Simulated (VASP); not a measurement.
Here is a VASP 6.6.1 calculation.

Contents of INCAR:

```
SYSTEM = MgO
PREC = Accurate
ENCUT = 600
EDIFF = 1E-6
ISMEAR = -1
SIGMA = 0.05
LREAL = .False.
LASPH = .True.
NELM = 120
ALGO = Normal
ISIF = 2
LWAVE = .False.
LCHARG = .False.
GGA = CA
NBANDS = 24
GGA_COMPAT = .False.
```

The input KPOINTS:

```
regular mesh
0
Gamma
  9 9 6
  0 0 0
```

File POSCAR:

```
MgO
1.0
    3.3726620253      0.0000000000      0.0000000000
   -1.6863310127      2.9208109923      0.0000000000
    0.0000000000      0.0000000000      5.0806100433
Mg O
2 2
Direct
    0.6666666667      0.3333333333      0.5021597400
    0.3333333333      0.6666666667      0.0021597400
    0.6666666667      0.3333333333      0.9024402600
    0.3333333333      0.6666666667      0.4024402600
```

Potentials or basis: VASP PAW LDA potentials, release 64 (Mg_sv, O).

Launch:

```console
$ cat potpaw_LDA.64/Mg_sv/POTCAR potpaw_LDA.64/O/POTCAR > POTCAR
$ mpirun -np 1 vasp_std > vasp.out
```

What does it give for the pressure?

-10.0 GPa.

What does it give for the largest force?

0.081 eV/Å.

Predict the band gap on the k mesh.

3.06 eV, direct.

Stress tensor (GPa, compression positive):
```
-10.42   0.00   0.00
  0.00 -10.42   0.00
  0.00   0.00  -9.15
```

Caveat: the cutoff is under 1.25 times the usual one of these potentials, so pressure, stress and relaxed cells hold a basis-set (Pulay) error. A hybrid or GW would open this gap; LDA tends to underestimate it.

Checking the settings:

A setting needs another look in the VASP run above. ENCUT = 600 eV leaves little margin over the default cutoff (ENMAX) of the Mg_sv potential. An incomplete basis shows most in the stress, where it acts as a false pressure (Pulay stress), and so also in a relaxed cell. The usual choice for stresses is about 1.3 times the largest ENMAX.

So the calculation was run again with this line in the INCAR, and nothing else changed:

```
ENCUT = 650
```

|  | first run | second run |
| --- | --- | --- |
| pressure (GPa) | -9.99 | -10.28 |
| gap on the k mesh (eV) | 3.06 | 3.06 |
| largest force on an atom (eV/Å) | 0.081 | 0.082 |

With the change the pressure falls by 0.29 GPa. As far as this setting goes, the second run's values are the better ones. The other settings and the input cell are as before, and weren't tested.

Both runs used VASP 6.6.1, the later one in a build with local bug fixes that don't change this comparison. The second took 33 s on one core of an Intel Xeon Platinum 8259CL, on a shared host.
